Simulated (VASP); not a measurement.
# TiAl3 (Pm-3m) in VASP: a series of runs, part 2 of 2

VASP 6.6.1. The steps go on from the part before.

## (3) Elastic constants, PBE

This run uses another cell than the first one, of 12.72 Å³/atom.

INCAR reads:

```
PREC = Accurate
ENCUT = 600
EDIFF = 1E-8
ISMEAR = -1
SIGMA = 0.15
LREAL = False
LASPH = True
NELM = 100
ALGO = Normal
ISIF = 3
LWAVE = False
LCHARG = False
GGA = PE
IBRION = 6
NFREE = 2
POTIM = 0.015
NSW = 1
```

KPOINTS reads:

```
regular mesh
0
Gamma
  12 12 12
```

POSCAR reads:

```
TiAl3
1.0
    3.7058368468      0.0000000000      0.0000000000
    0.0000000000      3.7058368468      0.0000000000
    0.0000000000      0.0000000000      3.7058368468
Ti Al
1 3
Direct
    0.0000000000      0.0000000000      0.0000000000
    0.5000000000      0.5000000000      0.0000000000
    0.5000000000      0.0000000000      0.5000000000
    0.0000000000      0.5000000000      0.5000000000
```

Potentials or basis: VASP PAW PBE potentials, release 64 (Ti_sv, Al).

Started as:

```
> cat potpaw_PBE.64/Ti_sv/POTCAR potpaw_PBE.64/Al/POTCAR > POTCAR
> mpirun -np 1 vasp_std > vasp.out
```

OUTCAR:

```text
PREC = Accurate
   ENCUT = 600
   EDIFF = 1E-8
   ISMEAR = -1
   LREAL = False
   LASPH = True
   NELM = 100
   ISIF = 3
   GGA = PE
   IBRION = 6
   NFREE = 2
   POTIM = 0.015
   NSW = 1

 ion  position               nearest neighbor table
   1  0.000  0.000  0.000-   2 2.62   3 2.62   4 2.62   3 2.62   4 2.62   2 2.62   4 2.62   4 2.62
                             2 2.62   3 2.62   3 2.62   2 2.62
   2  0.500  0.500  0.000-   1 2.62   3 2.62   4 2.62   3 2.62   4 2.62   1 2.62   3 2.62   3 2.62
                             1 2.62   4 2.62   4 2.62   1 2.62
   3  0.500  0.000  0.500-   1 2.62   2 2.62   4 2.62   1 2.62   2 2.62   2 2.62   4 2.62   2 2.62
                             1 2.62   4 2.62   1 2.62   4 2.62
   4  0.000  0.500  0.500-   1 2.62   2 2.62   3 2.62   1 2.62   2 2.62   1 2.62   3 2.62   1 2.62
                             2 2.62   3 2.62   2 2.62   3 2.62

  LATTYP: Found a simple cubic cell.
 ALAT       =     3.7058368468

  Lattice vectors:

 A1 = (   3.7058368468,   0.0000000000,   0.0000000000)
 A2 = (   0.0000000000,   3.7058368468,   0.0000000000)
 A3 = (   0.0000000000,   0.0000000000,   3.7058368468)

Analysis of symmetry for initial positions (statically):
=====================================================================
 Subroutine PRICEL returns:
 Original cell was already a primitive cell.

 Routine SETGRP: Setting up the symmetry group for a
 simple cubic supercell.

 Subroutine GETGRP returns: Found 48 space group operations
 (whereof 48 operations were pure point group operations)
 out of a pool of 48 trial point group operations.

The static configuration has the point symmetry O_h .

Analysis of symmetry for dynamics (positions and initial velocities):
=====================================================================
 Subroutine PRICEL returns:
 Original cell was already a primitive cell.

 Routine SETGRP: Setting up the symmetry group for a
 simple cubic supercell.

 Subroutine GETGRP returns: Found 48 space group operations
 (whereof 48 operations were pure point group operations)
 out of a pool of 48 trial point group operations.

The dynamic configuration has the point symmetry O_h .

 Subroutine INISYM returns: Found 48 space group operations
 (whereof 48 operations are pure point group operations),
 and found     1 'primitive' translations

----------------------------------------------------------------------------------------

                                     Primitive cell

  volume of cell :      50.8931

  direct lattice vectors                    reciprocal lattice vectors
     3.705836847  0.000000000  0.000000000     0.269844583  0.000000000  0.000000000
     0.000000000  3.705836847  0.000000000     0.000000000  0.269844583  0.000000000
[... 338 lines left out ...]
  energy without entropy =      -19.37738603  energy(sigma->0) =      -19.44404582

 E-fermi :  11.3908     XC(G=0): -11.6443

 val. band max:       11.3823465168   @ k =   0.1667   0.1667   0.0833
 cond. band min:      11.3971410282   @ k =   0.0000   0.4167   0.0833
 fundamental gap:      0.0147945113
 Fermi energy:        11.3907884361

 k-point     1 :       0.0000    0.0000    0.0000
  band No.  band energies     occupation
      1     -45.0768      2.00000
      2     -21.4469      2.00000
      3     -21.4468      2.00000
      4     -21.4468      2.00000
      5      -0.6123      2.00000
      6       7.8246      2.00000
      7       7.8246      2.00000
      8       9.1135      2.00000
      9       9.1135      2.00000
     10       9.1142      2.00000
     11      11.5095      0.62371
     12      11.5095      0.62370
     13      11.5095      0.62370
     14      11.9599      0.04401
[... 377 lines left out ...]
      1     -45.0726      2.00000
      2     -21.4891      2.00000
      3     -21.4791      2.00000
      4     -21.4412      2.00000
      5       2.2438      2.00000
      6       4.2619      2.00000
      7       5.6139      2.00000
      8       7.3497      2.00000
      9       9.4457      2.00000
     10      10.1360      1.99953
     11      11.7908      0.12993
     12      12.4927      0.00129
     13      12.7682      0.00021
     14      13.4353      0.00000

 [... further k-points ...]

------------------------ aborting loop because EDIFF is reached ----------------------------------------

  FORCE on cell =-STRESS in cart. coord.  units (eV):
  Direction    XX          YY          ZZ          XY          YZ          ZX
  --------------------------------------------------------------------------------------
  -------------------------------------------------------------------------------------
  Total       11.1123933     11.1123933     11.1124797      0.0000000     -0.0000000      0.0000000
  in kB      349.8318135    349.8318135    349.8345323      0.0000000     -0.0000000      0.0000000
  external PRESSURE =     349.8327197 kB  Pullay stress =       0.0000000 kB
[... 19 lines left out ...]
  FREE ENERGIE OF THE ION-ELECTRON SYSTEM (eV)
  ---------------------------------------------------
  free  energy   TOTEN  =       -19.5107056186 eV

  energy  without entropy=      -19.3773860281  energy(sigma->0) =      -19.44404582

 INTERNAL STRAIN TENSORS FROM STRAINED CELLS
 ============================================

 INTERNAL STRAIN TENSOR FOR ION    1 for displacements in x,y,z  (eV/Angst):
          X           Y           Z          XY          YZ          ZX
  --------------------------------------------------------------------------------
  x     0.00000     0.00000     0.00000     0.00000     0.00000    -0.00000
  y     0.00000     0.00000     0.00000     0.00000     0.00000     0.00000
  z     0.00000     0.00000     0.00000     0.00000     0.00000     0.00000

 INTERNAL STRAIN TENSORS FROM DISPLACED ATOMS
 ============================================

 INTERNAL STRAIN TENSOR FOR ION    1 for displacements in x,y,z  (eV/Angst):
          X           Y           Z          XY          YZ          ZX
  --------------------------------------------------------------------------------
  x     0.00000     0.00000     0.00000     0.00000     0.00000     0.00000
  y     0.00000     0.00000     0.00000     0.00000     0.00000     0.00000
  z     0.00000     0.00000     0.00000     0.00000     0.00000     0.00000

 INTERNAL STRAIN TENSOR FOR ION    4 for displacements in x,y,z  (eV/Angst):
          X           Y           Z          XY          YZ          ZX
  --------------------------------------------------------------------------------
  x     0.00000     0.00000     0.00000     0.00000     0.00000     0.00000
  y     0.00000     0.00000     0.00000     0.00000     0.00000     0.00000
  z     0.00000     0.00000     0.00000     0.00000     0.00000     0.00000

 Eigenvectors and eigenvalues of the dynamical matrix
 ----------------------------------------------------

   1 f  =   14.400092 THz    90.478446 2PiTHz  480.335362 cm-1    59.553968 meV
             X         Y         Z           dx          dy          dz
      0.000000  0.000000  0.000000     0.368549   -0.180901    0.086560
      1.852918  1.852918  0.000000    -0.467911    0.229673    0.104467
      1.852918  0.000000  1.852918    -0.467911   -0.218325   -0.109897
      0.000000  1.852918  1.852918     0.444791    0.229673   -0.109897
[... 71 lines left out ...]
  12 f/i=    0.001326 THz     0.008332 2PiTHz    0.044234 cm-1     0.005484 meV
             X         Y         Z           dx          dy          dz
      0.000000  0.000000  0.000000    -0.423068    0.438976    0.010066
      1.852918  1.852918  0.000000    -0.317517    0.329456    0.007554
      1.852918  0.000000  1.852918    -0.317517    0.329430    0.007555
      0.000000  1.852918  1.852918    -0.317492    0.329456    0.007555

--------------------------------------------------------------------------------------------------------

 ELASTIC MODULI CONTR FROM IONIC RELAXATION (kBar)
 Direction    XX          YY          ZZ          XY          YZ          ZX
 --------------------------------------------------------------------------------
 XX           0.0000      0.0000      0.0000      0.0000      0.0000      0.0000
 YY           0.0000      0.0000      0.0000      0.0000      0.0000      0.0000
 ZZ           0.0000      0.0000      0.0000      0.0000      0.0000      0.0000
 XY           0.0000      0.0000      0.0000      0.0000      0.0000      0.0000
 YZ           0.0000      0.0000      0.0000      0.0000      0.0000      0.0000
 ZX           0.0000      0.0000      0.0000      0.0000      0.0000      0.0000
 --------------------------------------------------------------------------------

 TOTAL ELASTIC MODULI (kBar)
 Direction    XX          YY          ZZ          XY          YZ          ZX
 --------------------------------------------------------------------------------
 XX        3295.6162   1284.1880   1284.1880     -0.0000      0.0000      0.0000
 YY        1284.1880   3295.6162   1284.1880     -0.0000      0.0000     -0.0000
 ZZ        1284.1880   1284.1880   3295.6162     -0.0000     -0.0000      0.0000
 XY          -0.0000     -0.0000     -0.0000   1615.2382      0.0000      0.0000
 YZ           0.0000      0.0000     -0.0000      0.0000   1615.2382      0.0000
 ZX           0.0000     -0.0000      0.0000      0.0000      0.0000   1615.2382
 --------------------------------------------------------------------------------
```

OSZICAR:

```text
N       E                     dE             d eps       ncg     rms          rms(c)
DAV:   1     0.142326765391E+03    0.14233E+03   -0.10606E+04  2352   0.161E+03
DAV:   2    -0.929998207540E+01   -0.15163E+03   -0.14982E+03  2376   0.382E+02
DAV:   3    -0.208820291210E+02   -0.11582E+02   -0.11320E+02  3920   0.882E+01
[... 239 lines left out ...]
DAV:   3    -0.195107035565E+02    0.70433E-04   -0.43502E-04  6382   0.120E-01    0.165E-02
DAV:   4    -0.195107054802E+02   -0.19238E-05   -0.26692E-05  6646   0.644E-02    0.683E-03
DAV:   5    -0.195107056388E+02   -0.15859E-06   -0.18866E-06  6818   0.114E-02    0.186E-03
DAV:   6    -0.195107056210E+02    0.17852E-07   -0.21777E-07  7422   0.800E-03    0.701E-04
DAV:   7    -0.195107056186E+02    0.23986E-08   -0.54487E-08  6388   0.241E-03
  19 F= -.19510706E+02 E0= -.19444046E+02  d E =-.133320E+00
```

Run time: 88 min. Hardware: 1 thread of AMD EPYC 9755, shared host; peak memory 0.75 GiB.

Results:

| Property | Result |
| --- | --- |
| Elastic constants C11, C12, C44 | 365, 163, 162 GPa |
| Voigt bulk modulus | 230 GPa |
| Highest phonon frequency at Γ | 480 cm⁻¹ |

Phonon frequencies in cm⁻¹ (negative: imaginary):
| q point | frequencies |
| --- | --- |
| (0.000, 0.000, 0.000) | 0 0 0 345 345 345 369 369 369 480 480 480 |

Elastic tensor in Voigt notation (GPa, in the Cartesian axes of the cell as first typed):
```
365 163 163   0   0   0
163 365 163   0   0   0
163 163 365   0   0   0
  0   0   0 162   0   0
  0   0   0   0 162   0
  0   0   0   0   0 162
```

Clamped-ion elastic tensor (GPa):
```
365 163 163   0   0   0
163 365 163   0   0   0
163 163 365   0   0   0
  0   0   0 162   0   0
  0   0   0   0 162   0
  0   0   0   0   0 162
```

Note on the elastic constants: the cell is under a pressure of 35.0 GPa, the mean of the first three numbers on OUTCAR's first "in kB" line. That line isn't among those quoted here. VASP's IBRION = 6 tables leave the pressure out of the nine constants of the upper-left block (C11, C12, …, C33). This is a convention, and it matters only for a stressed cell: the moduli and the test of stability need the slopes of stress against strain, which include it. So 35.0 GPa was added to those nine, and the others, such as C44, are unchanged. That makes C11 365 GPa in place of 330, and the Voigt bulk modulus 230 GPa in place of 195. The table in the OUTCAR excerpt is as VASP printed it.

Caveat: the cell is under stress, which shifts elastic constants.

A closer look at the VASP input:

There is a warning in the output of one of the VASP runs behind these results (TiAl3, PBE, 12×12×12 mesh):

```
Your highest band is occupied at some k-points! Unless you are
performing a calculation for an insulator or semiconductor, without
unoccupied bands, you have included TOO FEW BANDS!! Please increase
the parameter NBANDS in file INCAR to ensure that the highest band
is unoccupied at all k-points. It is always recommended to include
a few unoccupied bands to accelerate the convergence of
molecular-dynamics runs (even for insulators or semiconductors),
since the presence of unoccupied bands improves wavefunction
prediction and helps to suppress 'band-crossings'.
```

With 14 bands the highest one wasn't always empty. A run without an empty band can't tell whether further states should be occupied, and if they should, its results are off.

So the calculation was run again with this line in the INCAR, all else as before:

```
NBANDS = 20
```

The warning no longer appears.

|  | first run | second run |
| --- | --- | --- |
| lowest mode of the calculated cell (cm⁻¹) | 0 | 0 |
| highest mode of the calculated cell (cm⁻¹) | 480 | 480 |

Here the values hardly move, which could only be known by checking.

Both runs used VASP 6.6.1, the later one in a build with local bug fixes. The second took 26 min on one core of an Intel Xeon 6975P-C, on a shared host.
